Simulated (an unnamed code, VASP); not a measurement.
# TiS2 in two plane-wave programs, part 2 of 2

Wanted: the spread between two codes on one cell, functional and k mesh. The cell is taken from a series of runs on this material, whose earlier steps may have relaxed, scaled, displaced or heated it; both programs get it as it stands.

VASP 6.6.1 and the unnamed code.

So far: The starting structure; VASP: zone-centre phonons, LDA, pair 1.

## 3. The unnamed code: zone-centre phonons, LDA, pair 1

Level of this step: the unnamed code beside VASP: Kohn-Sham DFT, plane waves, LDA (unnamed code).

The unnamed code runs on its PAW soft_1 files.

The same cell, functional (in two slightly different forms), mesh and smearing now go to the unnamed code, which takes its cutoff from its data sets.

Contents of input.yaml:

```yaml
crystal:
  lattice:
    - [3.2868986748, 0.0, 0.0]
    - [-1.6434493374, 2.8465377521, 0.0]
    - [0.0, 0.0, 29.504]
  atoms:
    - { symbol: Ti, position: [0.0, 0.0, 0.3389370933] }
    - { symbol: S, position: [0.3333333333, 0.6666666667, 0.3874190125] }
    - { symbol: S, position: [0.6666666667, 0.3333333333, 0.2904551741] }
  periodic: [true, true, false]
kpoints:
  mp_grid: { grid: [15, 15, 1] }
hamiltonian:
  xc: lda
  pseudopotentials: { kind: paw, paw: { folder: soft_1 }, xc_functional: pbe }
scf:
  occupations: { method: methfessel_paxton, width: 0.2 }
output:
  eigenvalues: true
phonons:
  method: dfpt
```

On the command line:

```
> dft run input.yaml --threads 4 --pin off --max-ram 16384MiB --backend cpu --events-out ev --progress --plain --runs-dir out
```

Numbers of over 12 decimals in the logs are rounded to 6 here.

Log:

```text
Warning: crystal.symmetry: narrowed to the stabiliser of the run's FFT grids — unitary ops 12 → 6. A phonons.method: dfpt run fills in the rows of the dynamical matrix that it does not solve by its symmetry operations, which is exact only for operations that map its FFT grids onto themselves: filled in by any other, the frequencies could depend on the order in which like atoms are typed, or, by more than the grids' own error, on where the crystal sits among the grids' points. Excluded: 6 operations. The run can therefore solve more perturbations, solve them on more k-points, or both, and cost more. [rest of the remark cut]
Engine: dft, aarch64-unknown-linux-gnu
Pseudopotentials: kind: paw
Pseudopotential: Ti, paw, valence charge 12, recommended cutoff 420 eV (normal), soft_1/Ti.paw
Pseudopotential: S, paw, valence charge 6, recommended cutoff 420 eV (normal), soft_1/S.paw
Functional definition: SPW92
  exchange = slater_x
  correlation = pw_c
Crystal: 3 atoms, lattice volume = 276.048 Å³
Basis set: ecut = 420 eV, 5487 PW (Γ), exchange–correlation on 48×48×400 points (8 copies of the dense FFT grid, shifted against one another)
Bands: 16, of which v1, the nominal top of the filled ones, is band 12 counted from 1 (11 counted from 0)
Symmetry: 12 space group operations
k-points: 64 of 225 (irreducible under 2 space group operations, time reversal used)
Non-local potential: Ti, projectors of the file, l = 0: 3, l = 1: 2, l = 2: 3, l = 3: 1
Non-local potential: S, projectors of the file, l = 0: 2, l = 1: 2, l = 2: 1
PAW form: soft (Blöchl's): semilocal exchange-correlation on the pseudo side does not see the compensation charge
PAW frozen core: Ti, regenerated for the run's functional, and the local potential with it (the file was generated under x = pbe(κ = 0.804, μ = 0.219515), c = pbe(β = 0.066725))
PAW frozen core: S, regenerated for the run's functional, and the local potential with it (the file was generated under x = pbe(κ = 0.804, μ = 0.219515), c = pbe(β = 0.066725))
PAW one-centre angular grid: Ti, 590 points (default); XC on 64 Gauss nodes
PAW one-centre angular grid: S, 110 points (default); XC on 64 Gauss nodes
Initial density: superposition of atomic densities (neutral atoms: chi_scale 0, normalization atom)
Initial wavefunctions: pseudopotential atomic-orbital guess
Functional: x = slater, c = lda
SCF iter   1: F=—  HF=-4194.230218 eV  |F-HF|=—  |Δ(HF+E_count)|=         —  Δρ=2.91e-2  dr2=3.03e0  ethr=3.10e-3  ⟨swp⟩=16.6  Hψ=10816  notcnv=0
preconditioner: auto → LDOS  [insulator: Δε(μ)=0.372 eV  Ē_g=7.886 eV  σ=0.200 eV  W_gap=0.93  n_scr=16 (ndim 8)  ℏωp=8.9 eV  f_vac=0.761  D(μ)=0.12/eV (n_scr^D=2)  ε∞_Penn≈2.3  β→1.0]
SCF iter   2: F=—  HF=-4196.306354 eV  |F-HF|=—  |Δ(HF+E_count)|=    2.08e0  S|Δr|=    0.00e0  Δρ=7.66e-2  dr2=2.16e1  ethr=3.10e-3  ⟨swp⟩=5.3  Hψ=3822  notcnv=0  recentre
SCF iter   3: F=—  HF=-4193.406203 eV  |F-HF|=—  |Δ(HF+E_count)|=    2.90e0  S|Δr|=    0.00e0  Δρ=1.14e-2  dr2=4.52e-1  ethr=3.10e-3  ⟨swp⟩=5.2  Hψ=3686  notcnv=0
SCF iter   4: F=—  HF=-4193.308951 eV  |F-HF|=—  |Δ(HF+E_count)|=   9.73e-2  S|Δr|=    0.00e0  Δρ=3.08e-3  dr2=2.91e-2  ethr=1.88e-3  ⟨swp⟩=2.5  Hψ=2016  notcnv=0
SCF iter   5: F=—  HF=-4193.306702 eV  |F-HF|=—  |Δ(HF+E_count)|=   2.25e-3  S|Δr|=    0.00e0  Δρ=6.13e-4  dr2=7.78e-4  ethr=1.21e-4  ⟨swp⟩=3.1  Hψ=2184  notcnv=0
SCF iter   6: F=—  HF=-4193.306456 eV  |F-HF|=—  |Δ(HF+E_count)|=   2.46e-4  S|Δr|=    0.00e0  Δρ=8.99e-5  dr2=9.65e-6  ethr=3.24e-6  ⟨swp⟩=3.4  Hψ=2362  notcnv=0
SCF iter   7: F=—  HF=-4193.306459 eV  |F-HF|=—  |Δ(HF+E_count)|=   2.67e-6  S|Δr|=    0.00e0  Δρ=2.78e-5  dr2=2.39e-6  ethr=4.02e-8  ⟨swp⟩=3.5  Hψ=2367  notcnv=0
SCF iter   8: F=—  HF=-4193.306367 eV  |F-HF|=—  |Δ(HF+E_count)|=   9.15e-5  S|Δr|=    0.00e0  Δρ=5.78e-6  dr2=1.96e-7  ethr=9.95e-9  ⟨swp⟩=2.9  Hψ=1822  notcnv=0
SCF iter   9: F=—  HF=-4193.306367 eV  |F-HF|=—  |Δ(HF+E_count)|=   3.60e-8  S|Δr|=    0.00e0  Δρ=1.44e-6  dr2=9.88e-9  ethr=8.17e-10  ⟨swp⟩=2.8  Hψ=2009  notcnv=0
SCF iter  10: F=—  HF=-4193.306367 eV  |F-HF|=—  |Δ(HF+E_count)|=   7.98e-9  S|Δr|=    0.00e0  Δρ=1.48e-7  dr2=7.65e-11  ethr=4.12e-11  ⟨swp⟩=2.8  Hψ=1781  notcnv=0
SCF iter  11: F=-4193.306367 eV  HF=-4193.306367 eV  |F-HF|=4.27e-11  |Δ(HF+E_count)|=   1.04e-9  S|Δr|=    0.00e0  Δρ=4.04e-8  dr2=7.91e-12  ethr=1.00e-12  ⟨swp⟩=15.9  Hψ=9633  notcnv=0
SCF 1 converged in 11 iterations: F = -4193.306367 eV  dr2 = 7.91e-12
  greatest PAW one-centre occupation: 0.998 electrons in one spin orbital (limit 2), on the Ti atom at site 0 (counted from 0), in its partial waves of l = 0
DFPT response loops at Γ: preconditioner auto → none (partly filled bands, converged f_vac=0.770); β = 0.50; Broyden in place of MSR1
SCF converged after 11 iterations
Stability not checked: this state was not tested for a lower state beside it, because cold or Methfessel-Paxton smearing, or corrected tetrahedra, fill the levels in a way that the test cannot read (fill_not_monotonic; see scf.lower_state_search)
Free energy (F): -4193.306367 eV
Harris-Foulkes:  -4193.306367 eV  (|F-HF|=4.27e-11)
Internal energy: -4193.306775 eV  (E = F + TS)
E sigma→0 (E₀):  -4193.306469 eV
Entropy (-TS):   0.000408 eV (0.136 meV/atom)
Fermi energy:    -5.930644 eV
--- Per-component energies (eV) ---
  E_band       = -539.829492
  E_kinetic    = 493.699064
  E_local      = -35077.513167  (includes V_loc(G=0)·N_el)
  E_nonlocal   = 135.205385
  E_hartree    = 17207.385300
  E_xc         = -292.543905
  E_vxc        = -312.218414  (∫ρ·V_xc dr)
  E_paw        = -2146.766407  (= ΣΔE_a)
  E_vpaw       = -193.773087  (= ΣTr[D̂ρ^β])
  E_aug_tail   = -0.000079  (compensation charges beyond the density's cutoff)
  E_ewald      = 15486.594688
  E_core_change = 0.632346  (= ΣΔE_core)
  E_smearing   = 0.000408  (= −TS)
  E_closure    = 0.000000  (closes the sum)
  Σ components = -4193.306367   (vs F -4193.306367, Δ=0.00e0)
--- Band table (eV; the first three rows and the last of 64) ---
  k-point 0: bands = [... 8 lower, -8.5548, -7.5298, -5.5536, -5.5536, -5.3386, -5.3386, -4.8620, -1.8847]
  k-point 1: bands = [... 8 lower, -8.5336, -7.3292, -6.1831, -5.9601, -5.1607, -4.9440, -4.6871, -2.1201]
  k-point 2: bands = [... 8 lower, -8.4807, -7.1603, -7.0170, -6.4132, -5.2174, -4.5339, -4.3913, -2.5456]
  k-point 63: bands = [... 8 lower, -8.9702, -8.8196, -8.5630, -7.6437, -4.8492, -4.2987, -3.7859, -2.8611]
--- Phonons (Γ-DFPT): 6 representative perturbations + reference, on 64 of 225 k-points (Σ response iterations 30) ---
  ASR residual: 6.489e-5 → 0.000e0 eV/Å²; symmetrization residual: 1.108e-5 eV/Å²
  The last average, over the group as it would stand without the narrowing to the FFT grids, took up to 7.595e-7 eV/Å² of the zone centre's force constants
  ASR residual per site (eV/Å²): 6.49e-5 1.88e-5 1.59e-5
  Γ frequencies (cm⁻¹): 0.00 0.00 0.00 172.14 172.14 245.76 245.76 334.95 397.07
  non-analytic LO–TO correction: not included (Born effective charges unavailable; polar crystals: no LO–TO splitting at Γ)
```

The job ended after 66 s (4 threads of Arm Neoverse V1, shared host; peak memory 1.2 GiB).

Reading the cycles: dr2 is the Hartree energy of the density residual (eV), the measure of convergence; HF is the Harris–Foulkes estimate of the energy, which meets the free energy F at convergence.

## 4. Comparison

Known differences besides the potentials themselves: the two LDA forms differ slightly; the unnamed code cuts the interaction across the vacuum, VASP repeats the sheet with a dipole correction (LDIPOL); the cutoff is 420 eV in the unnamed code and 500 eV in VASP; VASP's log shows a relativistic correction to its local exchange, the unnamed code's none. Total energies have different zeros and are not compared.

Both answers:

```tsv
quantity	unnamed code	VASP	difference
frequency 1 of the sorted lists (cm⁻¹)	0.0	-223.5	+223.5
```

That frequency is where the two lists differ most. Here are all the zone-centre modes by rising frequency (cm⁻¹; imaginary ones negative). Three are rigid translations and should lie at zero:

```tsv
program	modes
unnamed code	0.0, 0.0, 0.0, 172.1, 172.1, 245.8, 245.8, 334.9, 397.1
VASP	-223.5, -0.7, -0.7, 172.6, 172.6, 245.5, 245.5, 335.0, 490.6
```

Not compared: the zone-centre modes one by one (VASP has an acoustic mode far from zero). Where the cell holds vacuum, a pressure given here is an average over it and none of the material.

## 5. VASP: zone-centre phonons, LDA, pair 2

Second derivatives magnify differences that forces hide, and they need a tight electronic threshold.

Contents of INCAR:

```
SYSTEM = TiS2
PREC = Accurate
ENCUT = 500
EDIFF = 1E-08
NELM = 120
ISMEAR = 1
SIGMA = 0.2
LREAL = .FALSE.
ALGO = Normal
GGA = CA
NBANDS = 18
LASPH = .TRUE.
LORBIT = 11
LWAVE = .FALSE.
LCHARG = .FALSE.
ISIF = 2
LDIPOL = .TRUE.
IDIPOL = 3
DIPOL = 0.5 0.5 0.339
LVHAR = .TRUE.
IBRION = 8
GGA_COMPAT = .FALSE.
NELMDL = -8
KPAR = 2
```

Contents of POSCAR:

```
TiS2
1.0
    3.2536976781      0.0000000000      0.0000000000
   -1.6268488390      2.8752906586      0.0000000000
    0.0000000000      0.0000000000     29.5040000000
Ti S
1 2
Direct
    0.0000000000      0.0000000000      0.3389370933
    0.3318085651      0.6636171303      0.3874244766
    0.6681914349      0.3363828697      0.2904497100
```

Contents of KPOINTS:

```
Automatic mesh
0
Gamma
15 15 1
0 0 0
```

PAW data sets: Ti_sv and S (LDA family, release 64).

On the command line:

```
> mpirun -np 2 vasp_std
```

Log:

```text
[... set-up lines as in an earlier step ...]
 entering main loop
       N       E                     dE             d eps       ncg     rms          rms(c)
DAV:   1     0.176786837894E+03    0.17679E+03   -0.10698E+04  2824   0.990E+02
DAV:   2     0.148657338973E+01   -0.17530E+03   -0.17116E+03  3040   0.248E+02
DAV:   3    -0.239485293301E+02   -0.25435E+02   -0.25242E+02  3854   0.878E+01
DAV:   4    -0.251254195442E+02   -0.11769E+01   -0.11746E+01  3178   0.184E+01
[...]
DAV:  30    -0.218301823081E+02   -0.79760E-07   -0.12641E-09  1868   0.259E-04    0.752E-05
DAV:  31    -0.218301823270E+02   -0.18979E-07    0.71127E-11  1596   0.947E-05    0.558E-05
DAV:  32    -0.218301823323E+02   -0.52773E-08    0.13017E-10  1470   0.590E-05
   1 F= -.21830182E+02 E0= -.21830423E+02  d E =0.722701E-03
 Linear response reoptimize wavefunctions to high precision
DAV:   1    -0.218301823341E+02   -0.18108E-08    0.19970E-10  1720   0.272E-05
DAV:   2    -0.218301823341E+02   -0.14552E-10    0.21693E-10  1526   0.114E-05
 Linear response DOF=           6
 Linear response progress:
[...]
RMM:  17    -0.965826113903E-01   -0.17123E-07    0.42774E-08  6184   0.580E-05    0.262E-06
RMM:  18    -0.965826063540E-01    0.50363E-08   -0.10690E-07  6137   0.458E-05    0.183E-06
RMM:  19    -0.965826013059E-01    0.50481E-08   -0.27565E-08  6051   0.383E-05    0.776E-07
 first order change of Fermi-energy   0.35588E-01
 force on displaced ion       2 direction 2 :  -0.000  -4.361   0.194
 Linear response progress:
  Degree of freedom:   6/  6
       N       E                     dE             d eps       ncg     rms          rms(c)
RMM:   1    -0.204106435564E+00   -0.20411E+00   -0.38459E-01  5032   0.311E+00
RMM:   2    -0.147224487738E+00    0.56882E-01   -0.34389E-02  4731   0.878E-01    0.311E-01
RMM:   3    -0.143720778741E+00    0.35037E-02   -0.14957E-02  4829   0.529E-01    0.217E-01
RMM:   4    -0.142248575810E+00    0.14722E-02   -0.21077E-03  4413   0.302E-01    0.757E-02
[...]
RMM:  27    -0.142986887757E+00   -0.23551E-07   -0.42294E-08  5555   0.320E-05    0.225E-07
RMM:  28    -0.142986902549E+00   -0.14792E-07   -0.14001E-08  5251   0.315E-05    0.141E-07
RMM:  29    -0.142986907153E+00   -0.46038E-08   -0.28894E-08  4844   0.311E-05    0.126E-07
 first order change of Fermi-energy  -0.24961E+00
 force on displaced ion       2 direction 3 :   0.000   0.246  -5.043
 Linear response finished
```

From OUTCAR (step 5):

```text
  Total        0.9672616      0.1871220      0.0200914      0.0000000     -0.0012253     -0.0000000
  in kB        5.6145467      1.0861643      0.1166222      0.0000000     -0.0071121     -0.0000000
  external PRESSURE =       2.2724444 kB  Pullay stress =       0.0000000 kB

 POSITION                                       TOTAL-FORCE (eV/Angst)
 -----------------------------------------------------------------------------------
      0.00000      0.00000     10.00000         0.000000      0.000000     -0.000000
     -0.00000      1.90809     11.43057        -0.000000     -0.000572      0.016548
      1.62685      0.96720      8.56943         0.000000      0.000572     -0.016548
 -----------------------------------------------------------------------------------
    total drift:                               -0.000000     -0.000000      0.000008

[... 2 further parts left out ...]
```

## 6. The unnamed code: zone-centre phonons, LDA, pair 2

The same cell, functional (in two slightly different forms), mesh and smearing now go to the unnamed code, which takes its cutoff from its data sets.

The cell is taken from a series of runs on this material, whose earlier steps may have relaxed, scaled, displaced or heated it; both programs get it as it stands.

input.yaml, the sections that differ from step 3:

```yaml
crystal:
  lattice:
    - [3.2536976781, 0.0, 0.0]
    - [-1.626848839, 2.8752906586, 0.0]
    - [0.0, 0.0, 29.504]
  atoms:
    - { symbol: Ti, position: [0.0, 0.0, 0.3389370933] }
    - { symbol: S, position: [0.3318085651, 0.6636171303, 0.3874244766] }
    - { symbol: S, position: [0.6681914349, 0.3363828697, 0.29044971] }
  periodic: [true, true, false]
# kpoints, hamiltonian, scf, output, phonons: as in step 3
```

On the command line:

```
> dft run input.yaml --threads 4 --pin off --max-ram 16384MiB --backend cpu --events-out ev --progress --plain --runs-dir out
```

Log:

```text
[...]
Crystal: 3 atoms, lattice volume = 276.020 Å³
Basis set: ecut = 420 eV, 5483 PW (Γ), exchange–correlation on 48×48×400 points (8 copies of the dense FFT grid, shifted against one another)
Bands: 16, of which v1, the nominal top of the filled ones, is band 12 counted from 1 (11 counted from 0)
Symmetry: 4 space group operations
[...]
k-point 2: bands = [... 8 lower, -8.4042, -7.2244, -7.0498, -6.3148, -5.2630, -4.4926, -4.3788, -2.5778]
  k-point 63: bands = [... 8 lower, -8.9308, -8.8131, -8.5799, -7.6579, -4.8682, -4.3269, -3.7011, -2.8922]
[...]
ASR residual: 3.598e-5 → 0.000e0 eV/Å²; symmetrization residual: 1.503e-5 eV/Å²
[...]
ASR residual per site (eV/Å²): 3.56e-5 3.60e-5 3.54e-5
  Γ frequencies (cm⁻¹): 0.00 0.00 0.00 165.55 180.18 244.85 246.33 335.57 397.05
[...]
[key lines of the parts left out:]
SCF converged after 11 iterations
Free energy (F): -4193.302365 eV
Fermi energy:    -5.930147 eV
```

Elapsed: 98 s, on 4 threads of Arm Neoverse V1, shared host; peak memory 1.2 GiB.

## 7. Differences

The two programs side by side:

```tsv
quantity	unnamed code	VASP	difference
frequency 1 of the sorted lists (cm⁻¹)	0.0	-223.2	+223.2
```

That frequency is where the two lists differ most. Here are all the zone-centre modes by rising frequency (cm⁻¹; imaginary ones negative). Three are rigid translations and should lie at zero:

```tsv
program	modes
unnamed code	0.0, 0.0, 0.0, 165.6, 180.2, 244.8, 246.3, 335.6, 397.1
VASP	-223.2, -0.3, -0.3, 165.7, 182.4, 244.4, 246.3, 335.7, 488.3
```

Not compared: the zone-centre modes one by one (VASP has an acoustic mode far from zero). Where the cell holds vacuum, a pressure given here is an average over it and none of the material.

## 8. Outcome

```
difference in frequency 1 of the sorted lists (zone-centre phonons, LDA, pair 1) : 223 cm⁻¹
difference in frequency 1 of the sorted lists (zone-centre phonons, LDA, pair 2) : 223 cm⁻¹
```

The difference in frequency 1 of the sorted lists is 223 cm⁻¹ (zone-centre phonons, LDA, pair 1). What causes the difference of the zone-centre phonons, LDA, pair 1 pair stays open here. What causes the difference of the zone-centre phonons, LDA, pair 2 pair stays open here. How closely two codes agree says nothing of how well the functional describes the real material.

## Going back: the dipole correction in a response run

The input of VASP's phonon run in step 5 combines linear response (IBRION = 8) with the dipole correction (LDIPOL). VASP doesn't warn of that, but in this version the combination can spoil the modes that move atoms along the normal. The modes show it: a free slab can be moved in any direction at no cost, so three of them must be zero, yet only two lie within 10 cm⁻¹ of zero.

The rerun leaves the dipole correction out. Changes to INCAR:

```diff
-LDIPOL = .TRUE.
-IDIPOL = 3
-DIPOL = 0.5 0.5 0.339
-LVHAR = .TRUE.
-KPAR = 2
+KPAR = 8
```

KPAR shares the k points among the ranks. Before and after:

| run | LDIPOL |
| --- | --- |
| first run | on |
| rerun | off |
| finite displacements | on |

The modes in cm⁻¹, with imaginary ones negative and each column sorted, so that a row need not be the same vibration throughout:

| no. | first run | rerun | finite displacements | unnamed code, unchanged |
| --- | --- | --- | --- | --- |
| 1 | -223.2 | -0.5 | -0.5 | 0.0 |
| 2 | -0.3 | -0.3 | -0.2 | 0.0 |
| 3 | -0.3 | 0.0 | -0.2 | 0.0 |
| 4 | 165.7 | 165.4 | 166.4 | 165.6 |
| 5 | 182.4 | 181.5 | 181.3 | 180.2 |
| 6 | 244.4 | 244.4 | 244.8 | 244.8 |
| 7 | 246.3 | 246.2 | 246.1 | 246.3 |
| 8 | 335.7 | 335.5 | 335.4 | 335.6 |
| 9 | 488.3 | 397.5 | 397.9 | 397.1 |

Finite displacements (IBRION = 6) are an independent check, and do work with the dipole correction. Row by row, the rerun and that check differ by at most 1.1 cm⁻¹. The first run was on 2 MPI ranks of Intel Xeon Platinum 8488C (Sapphire Rapids), shared host. The new runs used another build of VASP 6.6.1, on 8 MPI ranks of AMD EPYC (Zen 4) in a virtual machine, shared host.

Other runs of this study shared this setting, and were rerun too (modes are numbered from the lowest):

| run | quantity | first | rerun |
| --- | --- | --- | --- |
| LDA phonon run, first cell vector 3.287 Å | mode 1 (cm⁻¹) | -223.5 | -0.5 |
|  | mode 9 (cm⁻¹) | 490.6 | 397.5 |

Row by row, the first run and the rerun differ most at no. 1 (-223.2 against -0.5 cm⁻¹) and no. 9 (488.3 against 397.5 cm⁻¹). Row by row, the rerun and the unnamed code differ by at most 1.4 cm⁻¹. The new values replace the first ones. The other numbers above are still those of the first settings.

[Lines on the potential files, build, host, timing and source positions are cut from VASP's logs without a mark.]

[Logs are printed without paths, hosts, clocks, repeated set-up lines and the standing remarks that a program may print on its own settings, such as how far it seeks lower states.]

[Hosts, paths, dates, database ids (printed as entryN), source tags and the programs' standing remarks are cut or masked in the printed files.]

[VASP runs that did not converge can be left out without a line of their own.]
